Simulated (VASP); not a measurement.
# CsH: vacancies and antisites compared, part 8 of 11

Which native defect is cheapest in CsH, and how does that change with the growth condition? The start is a cell from a database of measured crystal structures.

VASP 6.6.1, plane waves and PAW; the level of theory is named at each step.

So far, formation energy of the neutral defect (eV): step 10 (this defect's formation energies, 53 atoms, defect vacancy …) 2.87.

The database entry behind the starting cell differs from later determinations by our own check (0.1 to 0.3 % short, probably kX units), so it need not match the best structure at ambient conditions.

## 13. The defect cell, 53 atoms, charge 1

This step: PBEsol; plane waves and PAW (Cs_sv, H) (VASP 6.6.1).

This cell carries charge +1, set by NELECT and balanced by a uniform background.

INCAR reads:

```
SYSTEM = Cs27H26
PREC = Normal
ENCUT = 300
EDIFF = 1E-05
NELM = 120
ISMEAR = 0
SIGMA = 0.05
LREAL = Auto
ALGO = Fast
GGA = PS
NELECT = 268
LORBIT = 11
LWAVE = True
LCHARG = .FALSE.
NCORE = 8
IBRION = 2
NSW = 50
ISIF = 2
EDIFFG = -0.03
POTIM = 0.4
MAXMIX = 40
ISYM = 0
```

POSCAR reads:

```
Cs27H26
1.0
    0.0000000000      9.3435287496      9.3435287496
    9.3435287496      0.0000000000      9.3435287496
    9.3435287496      9.3435287496      0.0000000000
Cs H
27 26
Direct
    0.0000000000      0.0000000000      0.0000000000
    0.0042621300      0.9971710800      0.3319781000
    0.0000000000      0.0000000000      0.6666666700
    0.0004511200      0.3346375900      0.9996401400
    0.0001467700      0.3316385800      0.3326634900
    0.0000000000      0.3333333300      0.6666666700
    0.0000000000      0.6666666700      0.0000000000
    0.0000000000      0.6666666700      0.3333333300
    0.0000000000      0.6666666700      0.6666666700
    0.3347029800      0.9993281300      0.9993163100
    0.3275419500      0.0045789800      0.3355542700
    0.3333333300      0.0000000000      0.6666666700
    0.3317815600      0.3354228000      0.9962601700
    0.3333333300      0.3333333300      0.3333333300
    0.3333333300      0.3333333300      0.6666666700
    0.3333333300      0.6666666700      0.0000000000
    0.3333333300      0.6666666700      0.3333333300
    0.3333333300      0.6666666700      0.6666666700
    0.6666666700      0.0000000000      0.0000000000
    0.6666666700      0.0000000000      0.3333333300
    0.6666666700      0.0000000000      0.6666666700
    0.6666666700      0.3333333300      0.0000000000
    0.6666666700      0.3333333300      0.3333333300
    0.6666666700      0.3333333300      0.6666666700
    0.6666666700      0.6666666700      0.0000000000
    0.6666666700      0.6666666700      0.3333333300
    0.6666666700      0.6666666700      0.6666666700
    0.1666666700      0.1666666700      0.5000000000
    0.1666666700      0.1666666700      0.8333333300
    0.1666666700      0.5000000000      0.1666666700
    0.1666666700      0.5000000000      0.5000000000
    0.1666666700      0.5000000000      0.8333333300
    0.1666666700      0.8333333300      0.1666666700
    0.1666666700      0.8333333300      0.5000000000
    0.1666666700      0.8333333300      0.8333333300
    0.5000000000      0.1666666700      0.1666666700
    0.5000000000      0.1666666700      0.5000000000
    0.5000000000      0.1666666700      0.8333333300
    0.5000000000      0.5000000000      0.1666666700
    0.5000000000      0.5000000000      0.5000000000
    0.5000000000      0.5000000000      0.8333333300
    0.5000000000      0.8333333300      0.1666666700
    0.5000000000      0.8333333300      0.5000000000
    0.5000000000      0.8333333300      0.8333333300
    0.8333333300      0.1666666700      0.1666666700
    0.8333333300      0.1666666700      0.5000000000
    0.8333333300      0.1666666700      0.8333333300
    0.8333333300      0.5000000000      0.1666666700
    0.8333333300      0.5000000000      0.5000000000
    0.8333333300      0.5000000000      0.8333333300
    0.8333333300      0.8333333300      0.1666666700
    0.8333333300      0.8333333300      0.5000000000
    0.8333333300      0.8333333300      0.8333333300
```

KPOINTS reads:

```
Automatic mesh
0
Gamma
1 1 1
0 0 0
```

Potentials, in the order of the species: Cs_sv and H (PBE family, release 64).

Launch:

```bash
> mpirun -np 8 vasp_gam
```

Output:

```text
[... set-up lines as in an earlier step ...]
 entering main loop
       N       E                     dE             d eps       ncg     rms          rms(c)
DAV:   1     0.229370494731E+04    0.22937E+04   -0.86955E+04   322   0.939E+02
DAV:   2     0.186367436246E+03   -0.21073E+04   -0.20500E+04   460   0.224E+02
DAV:   3    -0.132626327014E+03   -0.31899E+03   -0.31828E+03   364   0.965E+01
DAV:   4    -0.141591227046E+03   -0.89649E+01   -0.89550E+01   356   0.191E+01
DAV:   5    -0.141687251347E+03   -0.96024E-01   -0.95977E-01   348   0.215E+00BRMIX: very serious problems
 the old and the new charge density differ
 old charge density:   269.00000 new  268.00000
    0.175E+01
RMM:   6    -0.125200455075E+03    0.16487E+02   -0.20563E+01   323   0.463E+00    0.800E+00
RMM:   7    -0.121975858836E+03    0.32246E+01   -0.35049E+01   374   0.552E+00    0.420E+00
RMM:   8    -0.123412708127E+03   -0.14368E+01   -0.88910E+00   355   0.323E+00    0.503E+00
RMM:   9    -0.122034121947E+03    0.13786E+01   -0.32240E+00   366   0.177E+00    0.125E+00
[...]
RMM:  16    -0.122015889863E+03    0.20962E-04   -0.34643E-04   323   0.218E-02    0.566E-03
RMM:  17    -0.122015903669E+03   -0.13806E-04   -0.86753E-05   275   0.121E-02    0.116E-02
RMM:  18    -0.122015897375E+03    0.62939E-05   -0.71113E-06   196   0.470E-03
   1 F= -.12201590E+03 E0= -.12201590E+03  d E =-.122016E+03
[... from here on, the cycles between the ionic steps are left out ...]
   2 F= -.12206328E+03 E0= -.12206328E+03  d E =-.473876E-01
   3 F= -.12218161E+03 E0= -.12218161E+03  d E =-.165716E+00
   4 F= -.12230187E+03 E0= -.12230187E+03  d E =-.285969E+00
   5 F= -.12230636E+03 E0= -.12230636E+03  d E =-.290461E+00
   6 F= -.12231586E+03 E0= -.12231586E+03  d E =-.950498E-02
   7 F= -.12233327E+03 E0= -.12233327E+03  d E =-.269113E-01
   8 F= -.12231755E+03 E0= -.12231755E+03  d E =-.111961E-01
   9 F= -.12233567E+03 E0= -.12233567E+03  d E =-.293161E-01
  10 F= -.12233810E+03 E0= -.12233810E+03  d E =-.242178E-02
 trial-energy change:   -0.002422  1 .order   -0.002441   -0.002881   -0.002001
 step:  19.4664(harm= 19.4664)  dis= 0.02901  next Energy=  -122.340390 (dE=-0.472E-02)
 reached required accuracy - stopping structural energy minimisation
 writing wavefunctions
```

Run time: 33 s. Hardware: 8 MPI ranks of AMD EPYC 9R45, shared host; peak memory 1.1 GiB; 4.3 min of CPU time.

From OUTCAR (step 13):

```text
  Total       -6.6851922     -6.6728558     -6.6776210      0.0040113     -0.0026327      0.0070830
  in kB       -6.5654078     -6.5532925     -6.5579723      0.0039394     -0.0025856      0.0069561
  external PRESSURE =      -6.5588909 kB  Pullay stress =       0.0000000 kB

 POSITION                                       TOTAL-FORCE (eV/Angst)
 -----------------------------------------------------------------------------------
     18.67585     18.67467     18.67842        -0.000045      0.001287     -0.003267
     12.45147     12.45826     18.48680        -0.002174      0.000665     -0.008822
     15.58459     15.58335     18.67469         0.001066      0.001121      0.001107
     12.45706     18.48365     12.45912         0.000596     -0.007908     -0.002524
      6.42880     12.45564     12.45769         0.004835     -0.001365     -0.003085
      9.32749      6.24596      3.11381         0.015015     -0.018005     -0.000841
     15.58365     18.67617     15.58361         0.002784      0.001636      0.001038
      9.32297      3.11495      6.24348         0.018582     -0.003652     -0.012843
     12.45826      6.24542      6.24641         0.002523     -0.015400     -0.013593
     18.48365     12.45872     12.45999        -0.011117     -0.002538     -0.002423
     12.46289      6.42859     12.45887         0.005627      0.002419      0.000179
      6.24878      9.32805      3.11221        -0.019943      0.011392      0.004142
     12.45515     12.45223      6.43191        -0.000348     -0.000852      0.008635
      6.23947      6.23328      6.24146         0.002096      0.005297     -0.000212
[...]
-----------------------------------------------------------------------------------
    total drift:                               -0.013463     -0.027417     -0.013283

  FREE ENERGIE OF THE ION-ELECTRON SYSTEM (eV)
  ---------------------------------------------------
  free  energy   TOTEN  =      -122.3380959939 eV

  energy  without entropy=     -122.3380959939  energy(sigma->0) =     -122.33809599

[... 2 parts as in an earlier step ...]

[... 2 further parts left out ...]
[key lines of the parts left out:]
E-fermi :   0.2571
```

Step by step:

| step | energy less that of the first step (eV) | largest force (eV/Å) |
| --- | --- | --- |
| 1 | 0.0000 | 0.3919 |
| 2 | -0.0474 | 0.3620 |
| 3 | -0.1657 | 0.2862 |
| 4 | -0.2860 | 0.1069 |
| 5 | -0.2905 | 0.0826 |
| 6 | -0.3000 | 0.0707 |
| 7 | -0.3174 | 0.0400 |
| 8 | -0.3017 | 0.0799 |
| 9 | -0.3198 | 0.0320 |
| 10 | -0.3222 | 0.0235 |

The atoms that moved most (Å):

| atom | dx | dy | dz | length |
| --- | --- | --- | --- | --- |
| Cs11 | -0.059 | 0.233 | 0.012 | 0.241 |
| Cs5 | 0.222 | 0.002 | 0.014 | 0.222 |
| Cs2 | 0.033 | -0.027 | -0.214 | 0.218 |
| Cs4 | -0.010 | -0.204 | -0.015 | 0.205 |
| Cs13 | 0.013 | 0.044 | 0.198 | 0.203 |
| Cs10 | -0.191 | -0.006 | -0.005 | 0.191 |
| H42 | 0.058 | -0.050 | 0.000 | 0.077 |
| H36 | 0.002 | -0.057 | -0.050 | 0.076 |

The run ended after 10 ionic steps, 0.322 eV below its first step, once the forces on the free atoms met EDIFFG = -0.03.

The 6 first neighbours (Cs) lie 3.11 Å from the site in the perfect crystal and 3.32 Å on average after the relaxation (+6.5 %).

## 14. One level near or in the gap, 53 atoms, charge 1

INCAR reads:

```
SYSTEM = Cs27H26
PREC = Normal
ENCUT = 300
EDIFF = 1E-05
NELM = 120
ISMEAR = 0
SIGMA = 0.05
LREAL = Auto
ALGO = Fast
GGA = PS
NELECT = 268
LWAVE = .FALSE.
LCHARG = .FALSE.
ISYM = 0
ISTART = 1
LPARD = .TRUE.
IBAND = 135
KPUSE = 1
LSEPB = .FALSE.
LSEPK = .FALSE.
NBANDS = 161
```

POSCAR reads:

```
Cs27H26
1.0
    0.0000000000      9.3435287496      9.3435287496
    9.3435287496      0.0000000000      9.3435287496
    9.3435287496      9.3435287496      0.0000000000
Cs H
27 26
Direct
    0.9994742885      0.9996014586      0.9991995037
    0.9896473182      0.9889199776      0.3437098741
    0.9992721135      0.9994043117      0.6685510581
    0.9892249097      0.3442238181      0.9890050651
    0.9891622817      0.3441339478      0.3439144295
    0.0017275693      0.3315309266      0.6667519904
    0.9994155862      0.6684354725      0.9994196802
    0.0018978733      0.6663167733      0.3314830499
    0.0017963330      0.6667318574      0.6666254629
    0.3443594206      0.9891824765      0.9890472671
    0.3437976294      0.9896241842      0.3442280874
    0.3313246120      0.0017631177      0.6670184032
    0.3440340768      0.3443471086      0.9886775685
    0.3336680823      0.3343303574      0.3334543699
    0.3339390194      0.3340596612      0.6644165231
    0.3314721838      0.6666811972      0.0016447863
    0.3341529854      0.6646923367      0.3340908340
    0.3314283766      0.6669777728      0.6664275284
    0.6679399717      0.9995972210      0.9997134006
    0.6667874791      0.0017257262      0.3314908328
    0.6670744386      0.0017606128      0.6662206569
    0.6666209907      0.3315295052      0.0016930074
    0.6648599851      0.3337920474      0.3340175340
    0.6668253745      0.3314738796      0.6665414271
    0.6666957821      0.6667297983      0.0017419315
    0.6663654171      0.6670254946      0.3315786141
    0.6666584856      0.6666606800      0.6665808993
    0.1660189371      0.1671755271      0.4952953765
    0.1667043530      0.1666544282      0.8388752996
    0.1666278973      0.4944264297      0.1664679786
    0.1649467849      0.5006690845      0.5004339317
    0.1664104904      0.4951993574      0.8381256182
    0.1671400556      0.8382329371      0.1662851832
    0.1666887062      0.8386452623      0.4948419203
    0.1683668682      0.8327898968      0.8328197372
    0.4941544083      0.1671500644      0.1664259602
    0.5005630896      0.1648918902      0.5004232558
    0.4948948380      0.1666881331      0.8382623845
    0.5007052560      0.5005398921      0.1648883535
    0.5007657146      0.5004090034      0.5005973245
    0.4997072522      0.4996615987      0.8334833771
    0.4941590121      0.8391356977      0.1671158062
    0.4989928475      0.8345445866      0.4992364697
    0.4998034769      0.8335650476      0.8336283983
    0.8389699936      0.1665376404      0.1666284171
    0.8390507168      0.1661874438      0.4944168995
    0.8326142430      0.1683791871      0.8329607034
    0.8384414988      0.4948829110      0.1666363463
    0.8339153042      0.4993234667      0.4992782260
    0.8335591755      0.4996262740      0.8339038847
    0.8327518772      0.8328934354      0.1683999185
    0.8341224103      0.8338328534      0.4990869161
    0.8325220586      0.8328167303      0.8329843475
```

KPOINTS is that of step 13.

The WAVECAR or CHGCAR of an earlier step is read.

Launch:

```bash
> mpirun -np 8 vasp_gam
```

Output:

```text
[banner, memory and clock lines left out]
 LDA part: xc-table for (Slater+PW92), standard interpolation
|                                                                             |
|           W    W    AA    RRRRR   N    N  II  N    N   GGGG   !!!           |
|           W    W   A  A   R    R  NN   N  II  NN   N  G    G  !!!           |
|           W    W  A    A  R    R  N N  N  II  N N  N  G       !!!           |
|           W WW W  AAAAAA  RRRRR   N  N N  II  N  N N  G  GGG   !            |
|           WW  WW  A    A  R   R   N   NN  II  N   NN  G    G                |
|           W    W  A    A  R    R  N    N  II  N    N   GGGG   !!!           |
|                                                                             |
|     The number of bands has been changed from the values supplied in [...]  |
|     The orbitals not found in the WAVECAR file will be initialized with     |
|     random numbers, which is usually adequate. For correlated               |
|     calculations, however, you should redo the groundstate calculation.     |
|     I found NBANDS = 161. Now, NBANDS = 168.                                |
|                                                                             |

 found WAVECAR, reading the header
  number of bands has changed, file:   161 present:   168
  trying to continue reading WAVECAR, but it might fail
 POSCAR, INCAR and KPOINTS ok, starting setup
 FFT: planning ... GRIDC
 FFT: planning ... GRID_SOFT
 FFT: planning ... GRID
 reading WAVECAR
 random initialization beyond band          161
 the WAVECAR file was read successfully
Calculating partial charge density.
NBMOD not found, set to   1
Use   1 KPOINTS:           1

[... 5 parts as in an earlier step ...]
```

Run time: 3 s. Hardware: 8 MPI ranks.

OUTCAR, selected parts (step 14):

```text
NELECT = 268

 ion  position               nearest neighbor table
   1  0.999  1.000  0.999-
   2  0.990  0.989  0.344-
   3  0.999  0.999  0.669-
   4  0.989  0.344  0.989-
   5  0.989  0.344  0.344-
   6  0.002  0.332  0.667-
   7  0.999  0.668  0.999-
   8  0.002  0.666  0.331-
   9  0.002  0.667  0.667-
  10  0.344  0.989  0.989-
  11  0.344  0.990  0.344-
  12  0.331  0.002  0.667-
  13  0.344  0.344  0.989-
  14  0.334  0.334  0.333-
  15  0.334  0.334  0.664-
  16  0.331  0.667  0.002-
  17  0.334  0.665  0.334-
  18  0.331  0.667  0.666-
  19  0.668  1.000  1.000-
  20  0.667  0.002  0.331-
  21  0.667  0.002  0.666-
  22  0.667  0.332  0.002-
  23  0.665  0.334  0.334-
  24  0.667  0.331  0.667-
  25  0.667  0.667  0.002-
[...]
52  0.834  0.834  0.499-
  53  0.833  0.833  0.833-

[... 5 parts as in an earlier step ...]

[... 1 further part left out ...]
```

Partial charge density in the ac plane at fractional y = 0.167, through the centre, with atoms of H within 0.45 Å of it. It is the smooth field of the valence electrons, not physical close to the nuclei.

Values in units of 1e-2 Å⁻³, 13 rows by 16 columns, each cell a mean:
```
0.0 0.1 0.2 0.5 0.7 0.5 0.2 0.0 0.0 0.0 0.0 0.0 0.0 0.0 0.0 0.0
0.0 0.0 0.1 0.1 0.1 0.1 0.0 0.1 0.1 0.0 0.0 0.0 0.0 0.0 0.0 0.0
0.0 0.1 0.3 0.2 0.0 0.0 0.0 0.1 0.3 0.1 0.1 0.0 0.0 0.0 0.0 0.0
0.0 0.1 0.2 0.2 0.1 0.0 0.0 0.0 0.1 0.2 0.2 0.1 0.0 0.0 0.0 0.0
0.0 0.1 0.2 0.2 0.1 0.0 0.0 0.0 0.0 0.1 0.2 0.2 0.1 0.0 0.0 0.0
0.0 0.1 0.2 0.2 0.1 0.0 0.0 0.0 0.0 0.0 0.1 0.1 0.2 0.1 0.0 0.0
0.0 0.0 0.2 0.2 0.0 0.0 0.0 0.0 0.0 0.0 0.0 0.0 0.1 0.3 0.0 0.0
0.3 0.2 0.1 0.0 0.0 0.0 0.0 0.0 0.0 0.0 0.0 0.0 0.0 0.0 0.0 0.1
1.1 1.4 1.1 0.5 0.1 0.0 0.0 0.0 0.0 0.0 0.0 0.0 0.0 0.0 0.1 0.5
2.0 2.9 2.9 2.1 0.9 0.2 0.0 0.0 0.1 0.1 0.1 0.1 0.0 0.0 0.1 0.7
1.8 3.2 3.7 3.4 2.2 0.8 0.1 0.1 0.3 0.2 0.2 0.2 0.2 0.3 0.1 0.5
0.8 2.1 3.2 3.5 2.8 1.4 0.3 0.0 0.1 0.1 0.1 0.2 0.1 0.1 0.0 0.1
0.1 0.6 1.5 2.2 2.0 1.2 0.4 0.1 0.0 0.0 0.0 0.0 0.0 0.0 0.0 0.0
```
Columns run along a (13.2 Å), rows up along c (13.2 Å). Atoms in or near the plane, at fractional coordinates: H at (0.17, 0.50), H at (0.17, 0.84), H at (0.49, 0.17), H at (0.50, 0.50), H at (0.49, 0.84), H at (0.84, 0.17), H at (0.84, 0.49), H at (0.83, 0.83).

## 15. This defect's formation energies, 53 atoms, defect vacancy, element H

This step: point defect, PBEsol; plane waves and PAW (VASP 6.6.1).

This step runs nothing: it gathers the runs above.

This step gave:

* formation energy of the neutral defect: 0.7558 eV

Levels and occupations at the first k-point; a full level shows 1, which is two electrons in a run without spin and one in a spin channel. The single-particle levels (eV, zero at the valence-band top of the host):

|  | conduction bottom | valence top |
| --- | --- | --- |
| q = 0 | 3.34 | 0.00 |
| q = +1 | 3.34 | 0.00 |

|  | spin | occupation | energy (eV) |
| --- | --- | --- | --- |
| q = 0 | up | 1 | 2.18 |
| q = 0 | down | 0 | 2.75 |
| q = +1 |  | 0 | 2.42 |

E_f is E(defect cell) less E(perfect cell), corrected for the atoms exchanged with their references. For charge q, q times the Fermi level (the perfect cell's valence-band top plus E_F) and an image-charge term are added.

References, in eV an atom: Cs -0.927 (crystal Im-3m) and H -3.238 (H2 molecule). They were run at the supercell's cutoff and functional, without U, and count both elements from their own phases.

By charge state:

| charge | formation energy, Fermi level at the valence-band top (eV) | of which image charge (eV) | shift of the far core potentials (eV) | moment (μB) | largest move from the displaced start (Å) |
| --- | --- | --- | --- | --- | --- |
| 0 | 0.756 | 0.000 | 0.006 | 1.00 | 0.17 |
| +1 | -1.297 | 0.130 | 0.071 | no spin | 0.24 |

The image-charge term is the point-charge Madelung energy over a dielectric constant of 9.51 (electrons and ions), scaled by 1 − (1 − 1/ε)/3. The potential shift aligns the single-particle levels and is not added to the energies; levels within 0.4 eV of an edge, or in cells whose shift exceeds 0.2 eV, are left out, since at this cell size they may be band states; some may be the defect's own.

Levels between neighbouring charges run, above the valence-band top: (+1/0) at 2.05 eV. The gap of the perfect cell on its mesh is 3.34 eV; a level outside it means that one of its two charges is never the lower one for a Fermi level in the gap.

## Rerun: a supercell's Γ point misses the host's band edges

The input and log of the run discussed here aren't shown above.

The perfect supercell and the defects are run at the Γ point alone. That samples only those points of the crystal's zone that fold onto Γ. Both band edges of this host lie at L, which doesn't in a 3×3×3 supercell, so the gap comes out far too wide. VASP doesn't warn of that.

Below, "first run" is the single point of CsH at PBEsol, whose input and log are not printed here. The reruns of the perfect supercell take even meshes, which hold L.

The rerun's KPOINTS:

```
Automatic mesh
0
Gamma
4 4 4
0 0 0
```

Started by `mpirun -np 8 vasp_std`, the last run ends with:

```text
RMM:  14    -0.123752174915E+03    0.60254E-03   -0.15411E-03  3069   0.502E-02    0.317E-02
RMM:  15    -0.123752193574E+03   -0.18659E-04   -0.17844E-04  2975   0.220E-02    0.193E-02
RMM:  16    -0.123752190327E+03    0.32466E-05   -0.40198E-05  2260   0.847E-03
   1 F= -.12375219E+03 E0= -.12375219E+03  d E =-.140589E-16
```

The runs side by side:

| run | k mesh | gap (eV) | level of the valence top (eV) | wall time |
| --- | --- | --- | --- | --- |
| first run | 1×1×1 | 3.34 | -0.17 | 6.6 s on 8 ranks |
| the same again | 1×1×1 | 3.34 | -0.17 | 25 s on 8 ranks |
| test | 2×2×2 | 2.02 | 0.42 | 84 s on 8 ranks |
| rerun | 4×4×4 | 2.02 | 0.42 | 1.8 min on 8 ranks |

The last two rows agree within 0.01 eV, so the tabulated values have converged to about that. The first run was on 8 MPI ranks of AMD EPYC 9R45 (Zen 5), shared host. The later ones used another build of VASP 6.6.1, on AMD EPYC (Zen 3 and Zen 4) in virtual machines on shared hosts, so their times compare only roughly.

The gap goes from 3.34 to 2.02 eV (-39.6 %) and the level of the valence top goes from -0.17 to 0.42 eV. Each defect was also relaxed again on the 4×4×4 mesh, going on with IBRION = 1 where a run used up its 150 steps. The table gives the change in E(defect) - E(perfect) + q × (valence top), which is that of the formation energy at the valence top if the chemical potentials and charge corrections are kept:

| defect | charge | change (eV) | furthest that an atom moved (Å) | wall time |
| --- | --- | --- | --- | --- |
| Cs vacancy | 0 | -0.34 | 0.01 | 16 min on 16 ranks |
| Cs vacancy | -1 | -0.64 | 0.00 | 17 min on 8 ranks |
| H vacancy | 0 | +0.10 | 0.02 | 26 min on 8 ranks |
| H vacancy | +1 | +0.51 | 0.00 | 11 min on 8 ranks |
| Cs on a H site | 0 | -0.02 | 0.18 | 74 min on 8 ranks |
| Cs on a H site | +2 | +0.99 | 0.00 | 7.9 min on 8 ranks |
| H on a Cs site | 0 | -3.69 | 2.61 | 6.5 h on 8 ranks, 2 runs |
| H on a Cs site | -1 | -0.61 | 0.00 | 25 min on 8 ranks |

For H on a Cs site with charge 0 the rerun fell into another structure, with an H₂ molecule (0.76 Å), so that row is mostly a change of structure and not the mesh's direct effect. The band edges, formation energies and charge levels above, and so which defect is lowest at which Fermi level, all rest on the Γ point and don't hold as they stand.

[end of part 8 of 11]

[Lines on the potential files, build, host, timing and source positions are cut from VASP's logs without a mark.]

[Logs are printed without paths, hosts, clocks, repeated set-up lines and the standing remarks that a program may print on its own settings, such as how far it seeks lower states.]

[Hosts, paths, dates, database ids (printed as entryN), source tags and the programs' standing remarks are cut or masked in the printed files.]

[In band tables of VASP the shares of atoms and orbitals are scaled to a sum of 1 inside the atoms' spheres.]

[Runs that stopped without an error message from VASP are left out.]
